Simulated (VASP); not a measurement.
Crystal: Be3CdSe4.

```xyz
8
Lattice="4.0589 0.0000 0.0000 0.0000 4.0589 0.0000 0.0000 0.0000 9.9580" Properties=species:S:1:pos:R:3 pbc="T T T"
Be    0.0000    0.0000    4.9790
Be    2.0294    2.0294    8.2864
Be    2.0294    2.0294    1.6716
Cd    2.0294    2.0294    4.9790
Se    2.0294    2.0294    0.0000
Se    0.0000    2.0294    0.0000
Se    2.0294    0.0000    0.0000
Se    0.0000    0.0000    0.0000
```

The cell was built by a generator and needn't be a form met in nature.

| Quantity | Value |
| --- | --- |
| Program | VASP 6.6.1 |
| Task | relaxation of cell and atoms |
| Functional | PBE |
| Potentials or basis | VASP PAW PBE potentials, release 64 (Be, Cd, Se) |
| Cutoff | 520 eV |
| k mesh | 4 × 4 × 2 |
| Occupations | gaussian, width 0.15 eV |
| Spin | no spin polarisation |

At the start: pressure 75.9 GPa; volume 20.51 Å³/atom.

Q: How do energy, volume and symmetry change on relaxing?

A: Over 21 steps the energy falls by 3552.5 meV/atom and the volume is 33.27 Å³/atom (+62.2 %); space group P4/mmm (No. 123, to 0.05 Å).

The path:
| step | energy change (eV) | largest force (eV/Å) | pressure (GPa) | volume (Å³) |
| --- | --- | --- | --- | --- |
| 1 | 0.0000 | 12.3952 | 75.92 | 164.05 |
| 2 | -21.2275 | 0.4310 | -5.32 | 507.53 |
| 3 | -3.0741 | 1.0454 | 1.16 | 312.96 |
| 4 | -26.4702 | 0.4572 | -1.52 | 331.10 |
| 5 | -26.4919 | 0.5606 | -1.02 | 323.57 |
| 6 | -26.4909 | 0.6188 | -0.75 | 319.70 |
| 7 | -26.8069 | 0.8817 | -0.87 | 310.75 |
| 8 | -27.8441 | 1.9712 | -0.45 | 282.47 |
| 9 | -20.5023 | 6.2551 | 17.06 | 219.35 |
| 10 | -27.6806 | 3.1572 | 0.47 | 277.23 |
| 11 | -27.6967 | 3.4987 | 0.81 | 273.27 |
| 12 | -27.8117 | 3.3155 | 0.86 | 271.12 |
| 13 | -28.0098 | 2.5848 | 1.25 | 264.55 |
| 14 | -28.0135 | 2.2079 | 1.44 | 262.11 |
| 15 | -28.1642 | 1.5747 | 1.05 | 263.71 |
| 16 | -28.3862 | 0.1789 | -0.09 | 268.45 |
| 17 | -28.4001 | 0.0959 | -0.37 | 269.72 |
| 18 | -28.4013 | 0.1908 | -0.39 | 270.21 |
| 19 | -28.4012 | 0.2207 | -0.45 | 270.37 |
| 20 | -28.4092 | 0.1724 | -0.36 | 269.30 |
| 21 | -28.4203 | 0.0337 | -0.12 | 266.16 |

Final structure:
```cif
data_structure
_symmetry_space_group_name_H-M 'P 1'
_symmetry_Int_Tables_number 1
_cell_length_a 5.4649
_cell_length_b 5.4649
_cell_length_c 8.9120
_cell_angle_alpha 90.000
_cell_angle_beta 90.000
_cell_angle_gamma 90.000
_cell_volume 266.16
loop_
_atom_site_label
_atom_site_type_symbol
_atom_site_fract_x
_atom_site_fract_y
_atom_site_fract_z
_atom_site_occupancy
Be1 Be 0.00000 0.00000 0.50000 1
Be2 Be 0.50000 0.50000 0.76268 1
Be3 Be 0.50000 0.50000 0.23732 1
Cd1 Cd 0.50000 0.50000 0.50000 1
Se1 Se 0.50000 0.50000 0.00000 1
Se2 Se 0.00000 0.50000 0.00000 1
Se3 Se 0.50000 0.00000 0.00000 1
Se4 Se 0.00000 0.00000 0.00000 1
```

Caveat: the k mesh is coarse (spacing up to 0.39 Å⁻¹), so the values aren't converged; the volume moved by over 15 % at a fixed basis, so the end points are rough.

The PBE cell relaxation behind this (8 atoms in its input) needed 94 s (wall time) on 4 MPI ranks of Intel Xeon 6975P-C (Granite Rapids). Launch command: `mpirun -np 4 vasp_std > vasp.out`. The host was shared with other jobs.

A closer look at the VASP input:

The output of the VASP run above holds a warning:

```
Your highest band is occupied at some k-points! Unless you are
performing a calculation for an insulator or semiconductor, without
unoccupied bands, you have included TOO FEW BANDS!! Please increase
the parameter NBANDS in file INCAR to ensure that the highest band
is unoccupied at all k-points. It is always recommended to include
a few unoccupied bands to accelerate the convergence of
molecular-dynamics runs (even for insulators or semiconductors),
since the presence of unoccupied bands improves wavefunction
prediction and helps to suppress 'band-crossings'.
```

With 26 bands the highest one wasn't always empty. A run without an empty band can't tell whether further states should be occupied, and if they should, its results are off.

So the calculation was run again with this line in the INCAR, and nothing else changed:

```
NBANDS = 37
```

The warning no longer appears.

|  | first run | second run |
| --- | --- | --- |
| relaxed volume per atom (Å³) | 33.27 | 33.33 |
| relaxed length of the first cell vector (Å) | 5.465 | 5.469 |
| relaxed length of the third cell vector (Å) | 8.912 | 8.915 |

Here the values hardly move, which could only be known by checking.

Both runs used VASP 6.6.1, the later one in a build with local bug fixes. The second took 219 s on one core of an Intel Xeon 6975P-C, on a shared host.
